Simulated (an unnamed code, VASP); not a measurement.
# TaO2 in two plane-wave programs

Aim: how closely do two programs agree when they are given the same cell, functional and k mesh? The cell is taken from a series of runs on this material, whose earlier steps may have relaxed, scaled, displaced or heated it; both programs get it as it stands.

Method: plane waves, with VASP 6.6.1 beside it; PBE, in the unnamed code.

### Step 1. Starting point

The cell holds 3 atoms: 1 Ta and 2 O. Cell: a = 2.986 Å, b = 2.954 Å, c = 28.700 Å, α = 90.0°, β = 90.0°, γ = 119.7°. It derives from TaO2. Vacuum lies along c.

Structure file:

```
Ta O
1.0
     2.98605    0.01824    0.00000
    -1.47723    2.55861    0.00000
     0.00000    0.00000   28.70000
Ta O
1 2
Direct
  0.32206 0.65785 0.34843
  0.68534 0.33951 0.38967
  0.68534 0.33951 0.30720
```

### Step 2. VASP: zone-centre phonons, PBE

Second derivatives magnify differences that forces hide, and they need a tight electronic threshold.

Lines of VASP's logs that name or quote its potential files are left out.

Contents of INCAR:

```
SYSTEM = TaO2
PREC = Accurate
ENCUT = 600
EDIFF = 1E-08
NELM = 120
ISMEAR = 1
SIGMA = 0.15
LREAL = .FALSE.
ALGO = Normal
GGA = PE
NBANDS = 17
LASPH = .TRUE.
LORBIT = 11
LWAVE = .FALSE.
LCHARG = .FALSE.
ISIF = 2
LDIPOL = .TRUE.
IDIPOL = 3
DIPOL = 0.5 0.5 0.348
LVHAR = .TRUE.
IBRION = 8
GGA_COMPAT = .FALSE.
NELMDL = -8
KPAR = 2
```

Contents of POSCAR:

```
TaO2
1.0
    2.9860491268      0.0182400401      0.0000000000
   -1.4772282609      2.5586128517      0.0000000000
    0.0000000000      0.0000000000     28.7000000000
Ta O
1 2
Direct
    0.3220648593      0.6578535874      0.3484320557
    0.6853413633      0.3395072335      0.3896684265
    0.6853413633      0.3395072335      0.3071956849
```

Contents of KPOINTS:

```
Automatic mesh
0
Gamma
16 16 1
0 0 0
```

Potentials, in the order of the species: Ta_pv and O (PBE family, release 64).

Launch:

```bash
$ mpirun -np 2 vasp_std
```

Numbers of over 12 decimals in the logs are rounded to 6 here.

Log:

```text
[banner, memory and clock lines left out]
running    2 mpi-ranks, on    1 nodes
 distrk:  each k-point on    1 cores,    2 groups
 distr:  one band on    1 cores,    1 groups

 POSCAR found type information on POSCAR TaO
 POSCAR found :  2 types and       3 ions
|                                                                             |
|           W    W    AA    RRRRR   N    N  II  N    N   GGGG   !!!           |
|           W    W   A  A   R    R  NN   N  II  NN   N  G    G  !!!           |
|           W    W  A    A  R    R  N N  N  II  N N  N  G       !!!           |
|           W WW W  AAAAAA  RRRRR   N  N N  II  N  N N  G  GGG   !            |
|           WW  WW  A    A  R   R   N   NN  II  N   NN  G    G                |
|           W    W  A    A  R    R  N    N  II  N    N   GGGG   !!!           |
|                                                                             |
|     Inconsistent Bravais lattice types found for crystalline and            |
|     reciprocal lattice:                                                     |
|                                                                             |
|        Crystalline: base centered orthorhombic                              |
|        Reciprocal : simple monoclinic                                       |
|                    (instead of base centered orthorhombic)                  |
|                                                                             |
|     In most cases this is due to inaccuracies in the specification of       |
|     the crytalline lattice vectors.                                         |
|                                                                             |
|     Suggested SOLUTIONS:                                                    |
|      ) Refine the lattice parameters of your structure,                     |
|      ) and/or try changing SYMPREC.                                         |
|                                                                             |

 LDA part: xc-table for (Slater+PW92), standard interpolation
|                                                                             |
|           W    W    AA    RRRRR   N    N  II  N    N   GGGG   !!!           |
|           W    W   A  A   R    R  NN   N  II  NN   N  G    G  !!!           |
|           W    W  A    A  R    R  N N  N  II  N N  N  G       !!!           |
|           W WW W  AAAAAA  RRRRR   N  N N  II  N  N N  G  GGG   !            |
|           WW  WW  A    A  R   R   N   NN  II  N   NN  G    G                |
|           W    W  A    A  R    R  N    N  II  N    N   GGGG   !!!           |
|                                                                             |
|     Your reciprocal lattice and k-lattice belong to different lattice       |
|     classes:                                                                |
|                                                                             |
|        The reciprocal lattice is simple monoclinic,                         |
|        whereas your k-lattice is base centered orthorhombic.                |
|                                                                             |
|     Results are often still useful ...                                      |
|                                                                             |

 POSCAR, INCAR and KPOINTS ok, starting setup
 FFT: planning ... GRIDC
 FFT: planning ... GRID_SOFT
 FFT: planning ... GRID
 WAVECAR not read
 entering main loop
       N       E                     dE             d eps       ncg     rms          rms(c)
DAV:   1     0.182613803352E+03    0.18261E+03   -0.11416E+04  5460   0.111E+03
DAV:   2    -0.105170452112E+02   -0.19313E+03   -0.18687E+03  6070   0.250E+02
DAV:   3    -0.330877773872E+02   -0.22571E+02   -0.22433E+02  5804   0.919E+01
DAV:   4    -0.334449366901E+02   -0.35716E+00   -0.35508E+00  6254   0.127E+01
DAV:   5    -0.334482786219E+02   -0.33419E-02   -0.33377E-02  5926   0.122E+00
DAV:   6    -0.334483408145E+02   -0.62193E-04   -0.62062E-04  6280   0.159E-01
DAV:   7    -0.334483426280E+02   -0.18134E-05   -0.18105E-05  6182   0.252E-02
DAV:   8    -0.334483426922E+02   -0.64226E-07   -0.64304E-07  6317   0.452E-03    0.273E+01
DAV:   9    -0.290043860794E+02    0.44440E+01   -0.25909E+01  4839   0.405E+01    0.112E+01
DAV:  10    -0.287591516603E+02    0.24523E+00   -0.31828E+00  4718   0.135E+01    0.777E+00
DAV:  11    -0.286615396511E+02    0.97612E-01   -0.51949E-01  5319   0.656E+00    0.145E+00
DAV:  12    -0.286557042580E+02    0.58354E-02   -0.27722E-02  4984   0.163E+00    0.237E-01
[...]
N       E                     dE             d eps       ncg     rms          rms(c)
RMM:   1    -0.361168744934E+00   -0.36117E+00    0.28948E-01 10210   0.403E+00
RMM:   2    -0.353827843381E+00    0.73409E-02   -0.10692E-02  7215   0.770E-01    0.239E-01
RMM:   3    -0.355157252007E+00   -0.13294E-02   -0.12886E-03  7337   0.221E-01    0.135E-01
RMM:   4    -0.356910837745E+00   -0.17536E-02   -0.54202E-04  7162   0.156E-01    0.474E-02
RMM:   5    -0.357081756546E+00   -0.17092E-03   -0.79235E-05  8212   0.498E-02    0.169E-02
RMM:   6    -0.356992280511E+00    0.89476E-04   -0.91939E-06  7822   0.198E-02    0.216E-03
[...]
|                                                                             |

       N       E                     dE             d eps       ncg     rms          rms(c)
RMM:   1    -0.358223934694E+00   -0.35822E+00    0.30482E-01 10171   0.399E+00
RMM:   2    -0.353181824515E+00    0.50421E-02   -0.98366E-03  7190   0.728E-01    0.229E-01
RMM:   3    -0.354547354246E+00   -0.13655E-02   -0.11965E-03  7173   0.205E-01    0.127E-01
RMM:   4    -0.356458567078E+00   -0.19112E-02   -0.49602E-04  7019   0.153E-01    0.341E-02
RMM:   5    -0.356534566560E+00   -0.75999E-04   -0.61802E-05  8241   0.399E-02    0.169E-02
RMM:   6    -0.356445652369E+00    0.88914E-04   -0.79245E-06  7685   0.192E-02    0.202E-03
RMM:   7    -0.356438209746E+00    0.74426E-05   -0.11880E-06  8364   0.481E-03    0.155E-03
RMM:   8    -0.356439529403E+00   -0.13197E-05   -0.11469E-07  8423   0.155E-03    0.764E-04
RMM:   9    -0.356446231550E+00   -0.67021E-05   -0.27255E-08  8479   0.944E-04    0.157E-04
RMM:  10    -0.356446304453E+00   -0.72903E-07   -0.45020E-09  8724   0.305E-04    0.138E-04
RMM:  11    -0.356446550556E+00   -0.24610E-06   -0.18830E-09  8324   0.165E-04    0.257E-05
RMM:  12    -0.356446562766E+00   -0.12210E-07   -0.71907E-10  8072   0.719E-05    0.178E-05
RMM:  13    -0.356446561046E+00    0.17199E-08   -0.11661E-09  8476   0.116E-04    0.132E-05
 first order change of Fermi-energy   0.61784E+00
 force on displaced ion       2 direction 2 :  -2.019  -4.767   0.497
 Linear response progress:
  Degree of freedom:   6/  6
|                                                                             |
|           W    W    AA    RRRRR   N    N  II  N    N   GGGG   !!!           |
|           W    W   A  A   R    R  NN   N  II  NN   N  G    G  !!!           |
|           W    W  A    A  R    R  N N  N  II  N N  N  G       !!!           |
|           W WW W  AAAAAA  RRRRR   N  N N  II  N  N N  G  GGG   !            |
|           WW  WW  A    A  R   R   N   NN  II  N   NN  G    G                |
|           W    W  A    A  R    R  N    N  II  N    N   GGGG   !!!           |
|                                                                             |
|     Your reciprocal lattice and k-lattice belong to different lattice       |
|     classes:                                                                |
|                                                                             |
|        The reciprocal lattice is simple monoclinic,                         |
|        whereas your k-lattice is base centered orthorhombic.                |
|                                                                             |
|     Results are often still useful ...                                      |
|                                                                             |

       N       E                     dE             d eps       ncg     rms          rms(c)
RMM:   1    -0.432188592209E+00   -0.43219E+00    0.17072E-01 10653   0.433E+00
RMM:   2    -0.393209162720E+00    0.38979E-01   -0.16849E-02  7846   0.938E-01    0.492E-01
RMM:   3    -0.393357971378E+00   -0.14881E-03   -0.10691E-02  7339   0.563E-01    0.330E-01
RMM:   4    -0.392397678141E+00    0.96029E-03   -0.26512E-03  7333   0.304E-01    0.177E-01
RMM:   5    -0.393300861954E+00   -0.90318E-03   -0.40527E-04  7554   0.122E-01    0.277E-02
RMM:   6    -0.393275646122E+00    0.25216E-04   -0.45858E-05  8193   0.398E-02    0.135E-02
RMM:   7    -0.393201678125E+00    0.73968E-04   -0.12700E-05  7272   0.222E-02    0.339E-03
RMM:   8    -0.393207863779E+00   -0.61857E-05   -0.14404E-06  8005   0.790E-03    0.175E-03
RMM:   9    -0.393241073146E+00   -0.33209E-04   -0.13659E-06  7982   0.458E-03    0.101E-03
RMM:  10    -0.393254486535E+00   -0.13413E-04   -0.78426E-07  8093   0.268E-03    0.504E-04
RMM:  11    -0.393264487473E+00   -0.10001E-04   -0.84607E-07  8289   0.273E-03    0.277E-04
RMM:  12    -0.393265012215E+00   -0.52474E-06   -0.14586E-07  8121   0.965E-04    0.143E-04
RMM:  13    -0.393261621975E+00    0.33902E-05   -0.13091E-07  8357   0.825E-04    0.971E-05
RMM:  14    -0.393257519105E+00    0.41029E-05    0.25712E-08  8187   0.441E-04    0.479E-05
RMM:  15    -0.393255364385E+00    0.21547E-05    0.83201E-08  8353   0.182E-04    0.237E-05
RMM:  16    -0.393253515291E+00    0.18491E-05   -0.35857E-08  8298   0.150E-04    0.201E-05
RMM:  17    -0.393252547998E+00    0.96729E-06    0.74285E-09  8307   0.119E-04    0.648E-06
RMM:  18    -0.393252235602E+00    0.31240E-06    0.31538E-08  8265   0.513E-05    0.369E-06
RMM:  19    -0.393252121812E+00    0.11379E-06    0.12620E-08  8082   0.501E-05    0.199E-06
RMM:  20    -0.393252138170E+00   -0.16358E-07    0.90697E-09  7813   0.224E-05    0.105E-06
RMM:  21    -0.393252190080E+00   -0.51910E-07    0.27469E-10  7730   0.224E-05    0.501E-07
RMM:  22    -0.393252223074E+00   -0.32994E-07    0.38349E-09  7625   0.134E-05    0.297E-07
RMM:  23    -0.393252244941E+00   -0.21867E-07   -0.23258E-10  7488   0.106E-05    0.181E-07
RMM:  24    -0.393252252563E+00   -0.76227E-08    0.10460E-10  7309   0.923E-06    0.908E-08
 first order change of Fermi-energy  -0.22056E+01
 force on displaced ion       2 direction 3 :   1.088   0.623 -20.693
|                                                                             |
|           W    W    AA    RRRRR   N    N  II  N    N   GGGG   !!!           |
|           W    W   A  A   R    R  NN   N  II  NN   N  G    G  !!!           |
|           W    W  A    A  R    R  N N  N  II  N N  N  G       !!!           |
|           W WW W  AAAAAA  RRRRR   N  N N  II  N  N N  G  GGG   !            |
|           WW  WW  A    A  R   R   N   NN  II  N   NN  G    G                |
|           W    W  A    A  R    R  N    N  II  N    N   GGGG   !!!           |
|                                                                             |
|     Your reciprocal lattice and k-lattice belong to different lattice       |
|     classes:                                                                |
|                                                                             |
|        The reciprocal lattice is simple monoclinic,                         |
|        whereas your k-lattice is base centered orthorhombic.                |
|                                                                             |
|     Results are often still useful ...                                      |
|                                                                             |

 Linear response finished
```

Hardware: 2 MPI ranks of AMD EPYC 9R45 (Zen 5), shared host.

OUTCAR, selected parts (step 2):

```text
ion  position               nearest neighbor table
   1  0.322  0.658  0.348-   2 2.03   3 2.03   2 2.11   3 2.11   2 2.11   3 2.11
   2  0.685  0.340  0.390-   1 2.03   1 2.11   1 2.11
   3  0.685  0.340  0.307-   1 2.03   1 2.11   1 2.11

  LATTYP: Found a base centered orthorhombic cell.
 ALAT       =     2.9544378585
 B/A-ratio  =     1.7567531676
 C/A-ratio  =     9.7141999171

 Subroutine GETGRP returns: Found  2 space group operations
 (whereof  1 operations were pure point group operations)

The static configuration has the point symmetry C_1 .
 The point group associated with its full space group is C_1h.

 Found    130 irreducible k-points:

   k-points           NKPTS =    130   k-points in BZ     NKDIM =    130   number of bands    NBANDS=     17

   dimension x,y,z NGX =    24 NGY =   24 NGZ =  240
   dimension x,y,z NGXF=    48 NGYF=   48 NGZF=  480

   ENCUT  =  600.0 eV  44.10 Ry    6.64 a.u.   5.96  5.90 57.32*2*pi/ulx,y,z

   NELECT =      23.0000    total number of electrons

 k-points in reciprocal lattice and weights: Automatic mesh
   0.00000000  0.00000000  0.00000000       0.004
   0.06250000  0.00000000  0.00000000       0.008
   0.12500000  0.00000000  0.00000000       0.008
   0.18750000 -0.00000000  0.00000000       0.008
   0.25000000  0.00000000  0.00000000       0.008
   0.31250000  0.00000000  0.00000000       0.008
   0.37500000 -0.00000000  0.00000000       0.008
   0.43750000  0.00000000  0.00000000       0.008
   0.50000000  0.00000000  0.00000000       0.004
[...]
0.43750000  0.50000000  0.00000000       0.008
   0.50000000  0.50000000  0.00000000       0.004

 dipolmoment           0.000000      0.000000      0.000000 electrons x Angstroem

 average (electrostatic) potential at core
       1 -48.4917       2 -80.7373       3 -80.7373

  Total        0.2045846      0.1720254      0.1155694      0.0286461      0.0000000      0.0000000
  in kB        1.4896050      1.2525379      0.8414747      0.2085756      0.0000000      0.0000000
  external PRESSURE =       1.1945392 kB  Pullay stress =       0.0000000 kB

  energy-cutoff  :      600.00
  volume of cell :      220.05
      direct lattice vectors                 reciprocal lattice vectors
     2.986049127  0.018240040  0.000000000     0.333713755  0.192671349  0.000000000
    -1.477228261  2.558612852  0.000000000    -0.002379005  0.389463246  0.000000000
     0.000000000  0.000000000 28.700000000     0.000000000  0.000000000  0.034843206

 POSITION                                       TOTAL-FORCE (eV/Angst)
 -----------------------------------------------------------------------------------
     -0.01010      1.68907     10.00000         0.027027      0.015843      0.000000
      1.54493      0.88117     11.18348        -0.013514     -0.007922      0.085246
      1.54493      0.88117      8.81652        -0.013514     -0.007922     -0.085246
 -----------------------------------------------------------------------------------
    total drift:                                0.000158     -0.000013      0.000029

 Eigenvectors and eigenvalues of the dynamical matrix
 ----------------------------------------------------

   1 f  =   20.618727 THz   129.551280 2PiTHz  687.766687 cm-1    85.272163 meV
             X         Y         Z           dx          dy          dz
     -0.010098  1.689067 10.000000    -0.032991   -0.019079    0.000000
      1.544933  0.881168 11.183484     0.055509    0.031987   -0.703683
      1.544933  0.881168  8.816516     0.055509    0.031987    0.703683

   2 f  =   16.574720 THz   104.142034 2PiTHz  552.873134 cm-1    68.547501 meV
             X         Y         Z           dx          dy          dz
     -0.010098  1.689067 10.000000     0.000000    0.000000    0.480824
      1.544933  0.881168 11.183484     0.029570    0.016314   -0.619083
      1.544933  0.881168  8.816516    -0.029570   -0.016314   -0.619083

   3 f  =   12.171565 THz    76.476198 2PiTHz  405.999703 cm-1    50.337525 meV
             X         Y         Z           dx          dy          dz
     -0.010098  1.689067 10.000000    -0.000000   -0.000000   -0.042534
      1.544933  0.881168 11.183484     0.610571    0.354704    0.021993
      1.544933  0.881168  8.816516    -0.610571   -0.354704    0.021993

   4 f  =   10.861154 THz    68.242645 2PiTHz  362.289112 cm-1    44.918105 meV
             X         Y         Z           dx          dy          dz
     -0.010098  1.689067 10.000000     0.332787    0.193686   -0.000000
      1.544933  0.881168 11.183484    -0.560955   -0.326141   -0.069502
      1.544933  0.881168  8.816516    -0.560955   -0.326141    0.069502

   5 f  =    8.980332 THz    56.425090 2PiTHz  299.551632 cm-1    37.139652 meV
             X         Y         Z           dx          dy          dz
     -0.010098  1.689067 10.000000     0.000000    0.000000   -0.001009
      1.544933  0.881168 11.183484     0.355159   -0.611442    0.000459
      1.544933  0.881168  8.816516    -0.355159    0.611442    0.000459

   6 f  =    5.878540 THz    36.935959 2PiTHz  196.087004 cm-1    24.311679 meV
             X         Y         Z           dx          dy          dz
     -0.010098  1.689067 10.000000     0.196359   -0.335888    0.000000
      1.544933  0.881168 11.183484    -0.327190    0.563257   -0.000255
      1.544933  0.881168  8.816516    -0.327190    0.563257    0.000255

   7 f/i=    0.005322 THz     0.033440 2PiTHz    0.177530 cm-1     0.022011 meV
             X         Y         Z           dx          dy          dz
     -0.010098  1.689067 10.000000    -0.170320   -0.905879   -0.000000
      1.544933  0.881168 11.183484    -0.050191   -0.269570    0.000060
      1.544933  0.881168  8.816516    -0.050191   -0.269570   -0.000060

   8 f/i=    0.012854 THz     0.080763 2PiTHz    0.428759 cm-1     0.053159 meV
             X         Y         Z           dx          dy          dz
     -0.010098  1.689067 10.000000     0.905869   -0.169362   -0.000000
      1.544933  0.881168 11.183484     0.269585   -0.051799   -0.000028
      1.544933  0.881168  8.816516     0.269585   -0.051799    0.000028

   9 f/i=    1.762658 THz    11.075105 2PiTHz   58.795930 cm-1     7.289763 meV
             X         Y         Z           dx          dy          dz
     -0.010098  1.689067 10.000000    -0.000000    0.000000   -0.875785
      1.544933  0.881168 11.183484    -0.013828   -0.007566   -0.340958
      1.544933  0.881168  8.816516     0.013828    0.007566   -0.340958

 ELASTIC MODULI CONTR FROM IONIC RELAXATION (kBar)
 Direction    XX          YY          ZZ          XY          YZ          ZX
 --------------------------------------------------------------------------------
 XX         -92.3066    -35.6209   -195.6164     21.2612     -0.0000      0.0000
 YY         -35.6209    -76.2462   -173.9786    -32.0075      0.0000     -0.0000
 ZZ        -195.6164   -173.9786   -575.7462    -18.6951      0.0000      0.0000
 XY          21.2612    -32.0075    -18.6951    -30.7939      0.0000      0.0000
 YZ          -0.0000      0.0000      0.0000      0.0000   -120.6792    -39.4522
 ZX           0.0000     -0.0000      0.0000      0.0000    -39.4522   -188.8287
 --------------------------------------------------------------------------------

 vacuum level on the upper side and lower side of the slab         1.740         1.740
```

This run has no spin polarisation. Its electron count is odd, so without a moment it is a metal by construction. Energies printed during the response cycles are not total energies of the cell.

### Rerun: the dipole correction in a response run

The input of VASP's phonon run in step 2 combines linear response (IBRION = 8) with the dipole correction (LDIPOL). VASP doesn't warn of that, but in this version the combination can spoil the modes that move atoms along the normal. The modes show it: a free slab can be moved in any direction at no cost, so three of them must be zero, yet only two lie within 10 cm⁻¹ of zero.

The rerun leaves the dipole correction out. Changes to INCAR:

```diff
-LDIPOL = .TRUE.
-IDIPOL = 3
-DIPOL = 0.5 0.5 0.348
-LVHAR = .TRUE.
-KPAR = 2
+KPAR = 8
```

KPAR shares the k points among the ranks. The runs side by side:

| run | LDIPOL |
| --- | --- |
| first run | on |
| rerun | off |
| finite displacements | on |

The modes in cm⁻¹, with imaginary ones negative and each column sorted, so that a row need not be the same vibration throughout:

| no. | first run | rerun | finite displacements |
| --- | --- | --- | --- |
| 1 | -58.8 | -0.4 | -2.3 |
| 2 | -0.4 | -0.2 | -1.3 |
| 3 | -0.2 | 0.0 | 0.0 |
| 4 | 196.1 | 196.1 | 197.9 |
| 5 | 299.6 | 299.5 | 299.9 |
| 6 | 362.3 | 362.3 | 359.2 |
| 7 | 406.0 | 406.2 | 406.1 |
| 8 | 552.9 | 603.8 | 605.9 |
| 9 | 687.8 | 687.0 | 686.9 |

Finite displacements (IBRION = 6) are an independent check, and do work with the dipole correction. Row by row, the rerun and that check differ by at most 3.1 cm⁻¹. The first run was on 2 MPI ranks of AMD EPYC 9R45 (Zen 5), shared host. The new runs used another build of VASP 6.6.1, on 8 MPI ranks of AMD EPYC (Zen 4) in a virtual machine, shared host.

Row by row, the first run and the rerun differ most at no. 1 (-58.8 against -0.4 cm⁻¹) and no. 8 (552.9 against 603.8 cm⁻¹). These values supersede the first ones. Other numbers and conclusions above still rest on the first settings, and may be off too.

(Continued in part 2 of 2.)

[Lines on the potential files, build, host, timing and source positions are cut from VASP's logs without a mark.]

[Logs are printed without paths, hosts, clocks, repeated set-up lines and the standing remarks that a program may print on its own settings, such as how far it seeks lower states.]

[Hosts, paths, dates, database ids (printed as entryN), source tags and the programs' standing remarks are cut or masked in the printed files.]

[VASP runs that did not converge can be left out without a line of their own.]
